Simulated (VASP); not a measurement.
# Quasiparticle energies of NaCl in VASP, part 5 of 6

Aim: the quasiparticle gap of NaCl, and what it costs to get it. The cell is of the rock-salt type, one of the forms listed for this formula, which need not be the common one. The start is a cell from a database of measured crystal structures.

VASP 6.6.1, plane waves and PAW; the level of theory is named at each step.

So far, quasiparticle gap on the mesh (eV): step 4 (evGW0, evGW0 on PBE) 8.63; step 5 (QPGW0, QPGW0 on PBE) 8.77. Also gap on the k-mesh (eV): step 3 (empty bands, functional PBE) 5.16.

The database entry behind the starting cell differs from later determinations by our own check (an axis about 0.4 % short against later determinations), so it need not match the best structure at ambient conditions.

### Step 6. Orbitals for another starting point

This step: PBE; plane waves and PAW (Na_sv_GW, Cl_GW) (VASP 6.6.1).

A hybrid converges faster from good orbitals, so a cheap PBE run writes WAVECAR first.

Input file INCAR:

```
SYSTEM = NaCl
PREC = Accurate
ENCUT = 400
EDIFF = 1E-05
NELM = 100
ISMEAR = 0
SIGMA = 0.01
LREAL = .FALSE.
ALGO = Normal
GGA = PE
NBANDS = 14
LORBIT = 11
LWAVE = .TRUE.
LCHARG = .FALSE.
KPAR = 8
```

Input file POSCAR:

```
NaCl
1.0
    0.0000000000      2.8100000000      2.8100000000
    2.8100000000      0.0000000000      2.8100000000
    2.8100000000      2.8100000000      0.0000000000
Na Cl
1 1
Direct
    0.0000000000      0.0000000000      0.0000000000
    0.5000000000      0.5000000000      0.5000000000
```

Input file KPOINTS:

```
Automatic mesh
0
Gamma
6 6 6
0 0 0
```

PAW data sets: Na_sv_GW and Cl_GW (PBE family, release 64).

On the command line:

```console
$ mpirun -np 8 vasp_std
```

The program printed:

```text
[banner, memory and clock lines left out]
running    8 mpi-ranks, on    1 nodes
 distrk:  each k-point on    1 cores,    8 groups
 distr:  one band on    1 cores,    1 groups

 POSCAR found type information on POSCAR NaCl
 POSCAR found :  2 types and       2 ions
 [... a notice as in an earlier step ...]

 LDA part: xc-table for (Slater+PW92), standard interpolation
 POSCAR, INCAR and KPOINTS ok, starting setup
 FFT: planning ... GRIDC
 FFT: planning ... GRID_SOFT
 FFT: planning ... GRID
 WAVECAR not read
 entering main loop
       N       E                     dE             d eps       ncg     rms          rms(c)
[... 10 cycles as in an earlier step ...]
DAV:  11    -0.885025544357E+01   -0.13048E-05   -0.22925E-06   416   0.130E-02
   1 F= -.88502554E+01 E0= -.88502554E+01  d E =-.331574E-74
 writing wavefunctions
```

Wall time 5.6 s (8 MPI ranks of Intel Xeon Platinum 8259CL at 2.50GHz (Skylake/Cascade Lake), shared host); peak memory 1.2 GiB; 28 s of CPU time.

OUTCAR, selected parts (step 6):

```text
   NELECT =      16.0000    total number of electrons

 E-fermi :  -0.7483

 k-point     1 :       0.0000    0.0000    0.0000
  band No.  band energies     occupation
    ...
      4     -21.6726      2.00000
      5     -13.5587      2.00000
      6      -0.8756      2.00000
      7      -0.8756      2.00000
      8      -0.8756      2.00000
      9       4.2799      0.00000
     10      10.1739      0.00000
     11      10.1739      0.00000
     12      10.1739      0.00000
     13      12.2606      0.00000
    ...

  Total        0.0233685      0.0233685      0.0233685     -0.0000000      0.0000000      0.0000000
  in kB        0.8437072      0.8437072      0.8437072     -0.0000000      0.0000000      0.0000000
  external PRESSURE =       0.8437072 kB  Pullay stress =       0.0000000 kB

 POSITION                                       TOTAL-FORCE (eV/Angst)
 -----------------------------------------------------------------------------------
      0.00000      0.00000      0.00000        -0.000000     -0.000000      0.000000
      2.81000      2.81000      2.81000         0.000000      0.000000     -0.000000
 -----------------------------------------------------------------------------------
    total drift:                                0.000000      0.000000      0.000000

  FREE ENERGIE OF THE ION-ELECTRON SYSTEM (eV)
  ---------------------------------------------------
  free  energy   TOTEN  =        -8.8502554436 eV

  energy  without entropy=       -8.8502554436  energy(sigma->0) =       -8.85025544

[... 9 parts as in an earlier step ...]

[... 8 further parts left out ...]
```

Numbers from this step:

| Property | Result |
| --- | --- |
| Fermi energy | -0.7483 eV |
| pressure | 0.08437 GPa |
| gap on the k-mesh | 5.155 eV |
| least direct gap on the k-mesh | 5.155 eV |

The run ends at a pressure of 0.08 GPa.

### Step 7. Another starting point

This step: HSE06; plane waves and PAW (Na_sv_GW, Cl_GW) (VASP 6.6.1).

To see how much the result owes to its start, the ground state is made again with HSE06. EDIFF is tight for accurate orbitals, and a narrow smearing avoids fractional occupations.

Input file INCAR:

```
SYSTEM = NaCl
PREC = Accurate
ENCUT = 400
EDIFF = 1E-08
NELM = 100
ISMEAR = 0
SIGMA = 0.01
LREAL = .FALSE.
ALGO = Normal
LHFCALC = .TRUE.
AEXX = 0.25
GGA = PE
HFSCREEN = 0.2
LASPH = .TRUE.
NBANDS = 14
PRECFOCK = Fast
LORBIT = 11
LWAVE = .TRUE.
LCHARG = .FALSE.
KPAR = 8
```

POSCAR is that of step 6.

KPOINTS is that of step 6.

The run starts from files that an earlier step left in the folder.

On the command line:

```console
$ mpirun -np 8 vasp_std
```

The program printed:

```text
[banner, memory and clock lines left out]
running    8 mpi-ranks, on    1 nodes
 distrk:  each k-point on    1 cores,    8 groups
 distr:  one band on    1 cores,    1 groups

 POSCAR found type information on POSCAR NaCl
 POSCAR found :  2 types and       2 ions
 [... a notice as in an earlier step ...]

 LDA part: xc-table for (Slater+PW92), standard interpolation
 found WAVECAR, reading the header
 POSCAR, INCAR and KPOINTS ok, starting setup
 FFT: planning ... GRIDC
 FFT: planning ... GRID_SOFT
 FFT: planning ... GRID
 reading WAVECAR
 the WAVECAR file was read successfully
 initial charge from wavefunction
 entering main loop
       N       E                     dE             d eps       ncg     rms          rms(c)
DAV:   1    -0.993378481533E+01   -0.99338E+01   -0.12993E-01   496   0.376E+00    0.277E-01
DAV:   2    -0.993411460412E+01   -0.32979E-03   -0.44180E-03   624   0.108E+00    0.163E-01
DAV:   3    -0.993381469986E+01    0.29990E-03   -0.68401E-04   604   0.469E-01    0.874E-02
DAV:   4    -0.993376467270E+01    0.50027E-04   -0.69162E-05   592   0.137E-01    0.506E-02
DAV:   5    -0.993374977790E+01    0.14895E-04   -0.88801E-06   550   0.376E-02    0.303E-02
DAV:   6    -0.993374494154E+01    0.48364E-05   -0.26214E-06   550   0.147E-02    0.183E-02
DAV:   7    -0.993374335785E+01    0.15837E-05   -0.10412E-06   544   0.854E-03    0.111E-02
DAV:   8    -0.993374297904E+01    0.37881E-06   -0.45792E-07   524   0.568E-03    0.673E-03
DAV:   9    -0.993374282662E+01    0.15242E-06   -0.20331E-07   514   0.430E-03    0.411E-03
DAV:  10    -0.993374275285E+01    0.73771E-07   -0.89054E-08   514   0.305E-03    0.253E-03
DAV:  11    -0.993374269848E+01    0.54374E-07   -0.38496E-08   514   0.160E-03    0.158E-03
DAV:  12    -0.993374267141E+01    0.27068E-07   -0.17143E-08   476   0.104E-03    0.986E-04
DAV:  13    -0.993374265026E+01    0.21150E-07   -0.71141E-09   410   0.687E-04    0.623E-04
DAV:  14    -0.993374263491E+01    0.15350E-07   -0.43776E-09   356   0.582E-04    0.396E-04
DAV:  15    -0.993374262382E+01    0.11092E-07   -0.18088E-09   314   0.418E-04    0.252E-04
DAV:  16    -0.993374261593E+01    0.78817E-08   -0.97066E-10   278   0.309E-04
   1 F= -.99337426E+01 E0= -.99337426E+01  d E =-.119976E-32
 writing wavefunctions
```

Wall time 3.6 min (8 MPI ranks); peak memory 2 GiB; 27 min of CPU time.

Parts of OUTCAR (step 7):

```text
   k-points           NKPTS =     16   k-points in BZ     NKDIM =    216   number of bands    NBANDS=     14

   NELECT =      16.0000    total number of electrons

  exchange ACFDT corr.  =         0.00000000  see jH, gK, PRB 81, 115126

 E-fermi :  -1.8026

 k-point     1 :       0.0000    0.0000    0.0000
  band No.  band energies     occupation
    ...
      4     -24.7275      2.00000
      5     -15.7617      2.00000
      6      -1.8840      2.00000
      7      -1.8840      2.00000
      8      -1.8840      2.00000
      9       4.6888      0.00000
     10      10.7137      0.00000
     11      10.7137      0.00000
     12      10.7137      0.00000
     13      12.9796      0.00000
    ...

 POSITION                                       TOTAL-FORCE (eV/Angst)
 -----------------------------------------------------------------------------------
      0.00000      0.00000      0.00000        -0.000000      0.000000     -0.000000
      2.81000      2.81000      2.81000         0.000000     -0.000000      0.000000
 -----------------------------------------------------------------------------------
    total drift:                               -0.000000     -0.000000     -0.000000

  FREE ENERGIE OF THE ION-ELECTRON SYSTEM (eV)
  ---------------------------------------------------
  free  energy   TOTEN  =        -9.9337426159 eV

  energy  without entropy=       -9.9337426159  energy(sigma->0) =       -9.93374262

[... 7 parts as in an earlier step ...]

[... 9 further parts left out ...]
```

The PAW data sets were made with PBE, which is usual practice but a small mismatch for other functionals.

This step gave:

```
free energy (TOTEN)            : -9.934 eV
Fermi energy                   : -1.803 eV
gap on the k-mesh              : 6.573 eV
least direct gap on the k-mesh : 6.573 eV
```

### Step 8. Empty bands, functional HSE06

ALGO = Exact makes the empty bands from the converged ground state in one step. LOPTICS writes the k-derivatives of the orbitals (WAVEDER), which give the long-wavelength limit of the screening.

Input file INCAR:

```
SYSTEM = NaCl
PREC = Accurate
ENCUT = 400
ISMEAR = 0
SIGMA = 0.01
LREAL = .FALSE.
LHFCALC = .TRUE.
AEXX = 0.25
GGA = PE
HFSCREEN = 0.2
LASPH = .TRUE.
NBANDS = 288
PRECFOCK = Fast
ALGO = Exact
NELM = 1
LWAVE = .TRUE.
LCHARG = .FALSE.
LOPTICS = .TRUE.
NEDOS = 1000
CSHIFT = 0.1
```

POSCAR is that of step 7.

KPOINTS is that of step 7.

The run starts from files that an earlier step left in the folder.

On the command line:

```console
$ mpirun -np 8 vasp_std
```

The program printed:

```text
[... set-up lines as in an earlier step ...]
 entering main loop
       N       E                     dE             d eps       ncg     rms          rms(c)
DIA:   1    -0.993374259944E+01   -0.99337E+01    0.00000E+00     0   0.000E+00
   1 F= -.99337426E+01 E0= -.99337426E+01  d E =-.937059E-22
 writing wavefunctions
 optical routines
 imaginary and real dielectric function
 recalculating local potential from charge density
 direction            1
 direction            2
 direction            3
```

Run time: 9.2 min. Hardware: 8 MPI ranks; peak memory 2.4 GiB.

OUTCAR, selected parts (step 8):

```text
 POSITION                                       TOTAL-FORCE (eV/Angst)
 -----------------------------------------------------------------------------------
      0.00000      0.00000      0.00000         0.000000      0.000000      0.000000
      2.81000      2.81000      2.81000        -0.000000     -0.000000     -0.000000
 -----------------------------------------------------------------------------------
    total drift:                                0.000001      0.000002      0.000002

  FREE ENERGIE OF THE ION-ELECTRON SYSTEM (eV)
  ---------------------------------------------------
  free  energy   TOTEN  =        -9.9337425994 eV

  energy  without entropy=       -9.9337425994  energy(sigma->0) =       -9.93374260

[... 2 parts as in an earlier step ...]

[... 1 further part left out ...]
[key lines of the parts left out:]
E-fermi :  -1.8198
```

### Correction: the frequency grid was too coarse

The main run discussed here is shown in an earlier part, not in this one.

The frequency grid of the run of evGW0 on PBE for NaCl with 288 bands and a gap of 8.630 eV drew no warning, which doesn't mean that it is fine enough. The input set NOMEGA = 48 and nothing else about the grid, which reaches 270 eV with a spacing of 1.55 eV near 10 eV. Unless CSHIFT is set, fewer frequencies also mean a wider broadening of the response, and a wide broadening shifts the quasiparticle levels.

The cure is more frequencies, with the end of the grid's dense part (OMEGAMAX) set by hand. CSHIFT is fixed as well, or the broadening would change with every grid. After a fresh ground state and empty bands, the GW step runs with these changes:

```diff
-NOMEGA = 48
+NOMEGA = 384
+MAXMEM = 1400
+OMEGAMAX = 30
+CSHIFT = 0.2
```

MAXMEM only caps each rank's memory. Started by `mpirun -np 16 vasp_std`, it gives these band edges in OUTCAR:

```text
 k-point   1 :       0.0000    0.0000    0.0000
  band No. old QP-enery  QP-energies   sigma(KS)   T+V_ion+V_H  V^pw_x(r,r')   Z            occupation Imag(sigma)
    ...
      8      -3.3754      -3.3862     -17.0491      13.6602     -18.8681       0.7996       2.0000       0.0217
      9       5.1835       5.1836      -7.2613      12.4450      -4.1182       0.8616       0.0000      -0.0317
```

All runs of the test:

| run | NOMEGA | OMEGAMAX (eV) | CSHIFT (eV) | spacing near 10 eV (eV) | gap (eV) | wall time |
| --- | --- | --- | --- | --- | --- | --- |
| first run | 48 | default | default | 1.55 | 8.630 | 17 min |
| the same again | 48 | default | default | 1.55 | 8.630 | 21 min |
| test | 192 | 30 | 0.4 | 0.30 | 8.582 | 14 min |
| test | 192 | 30 | 0.2 | 0.30 | 8.569 | 15 min |
| rerun | 384 | 30 | 0.2 | 0.15 | 8.570 | 28 min |

Doubling the grid from 192 to 384 points moves the gap by 1 meV. Halving the broadening from 0.4 to 0.2 eV moves it by 13 meV. That leaves about 0.02 eV of doubt from the frequency integration. The first run was on 8 MPI ranks of Intel Xeon Platinum 8259CL at 2.50GHz (Skylake/Cascade Lake), shared host. The new runs used another build of VASP 6.6.1, on 16 MPI ranks of AMD EPYC (Zen 4) in a virtual machine, shared host.

Each of these GW runs was repeated in this way:

| run | first gap (eV) | rerun (eV) | change (eV) | NOMEGA | last doubling (eV) | wall time, on various hosts |
| --- | --- | --- | --- | --- | --- | --- |
| evGW0 on PBE | 8.630 | 8.570 | -0.060 | 48 → 384 | +0.001 | 17 min (8 ranks) → 28 min (16 ranks) |
| QPGW0 on PBE | 8.768 | 8.709 | -0.060 | 48 → 384 | 0.000 | 57 min (8 ranks) → 60 min (8 ranks) |

The gaps move by -0.060 eV. The reruns' values replace the first ones, but for the doubts below. Any other number above that rests on the quasiparticle levels is still that of the coarse grid. The reruns keep the bands, response cutoff and k mesh of the first, so they say nothing about convergence in those.

- QPGW0 on PBE. Iterated levels are sensitive to grid and broadening: over the finer runs of its series the gap ranges from 8.71 to 8.72 eV, so the rerun's is at least that uncertain. The last of its 4 passes still moves the gap by 0.05 eV, so it hasn't reached self-consistency.

(Continued in part 6 of 6.)

[Lines on the potential files, build, host, timing and source positions are cut from VASP's logs without a mark.]

[Logs are printed without paths, hosts, clocks, repeated set-up lines and the standing remarks that a program may print on its own settings, such as how far it seeks lower states.]

[Hosts, paths, dates, database ids (printed as entryN), source tags and the programs' standing remarks are cut or masked in the printed files.]

[Pressures printed for these runs are not shown converged in the cutoff: they can be off by several GPa and have the wrong sign.]

[In band tables of VASP the shares of atoms and orbitals are scaled to a sum of 1 inside the atoms' spheres.]
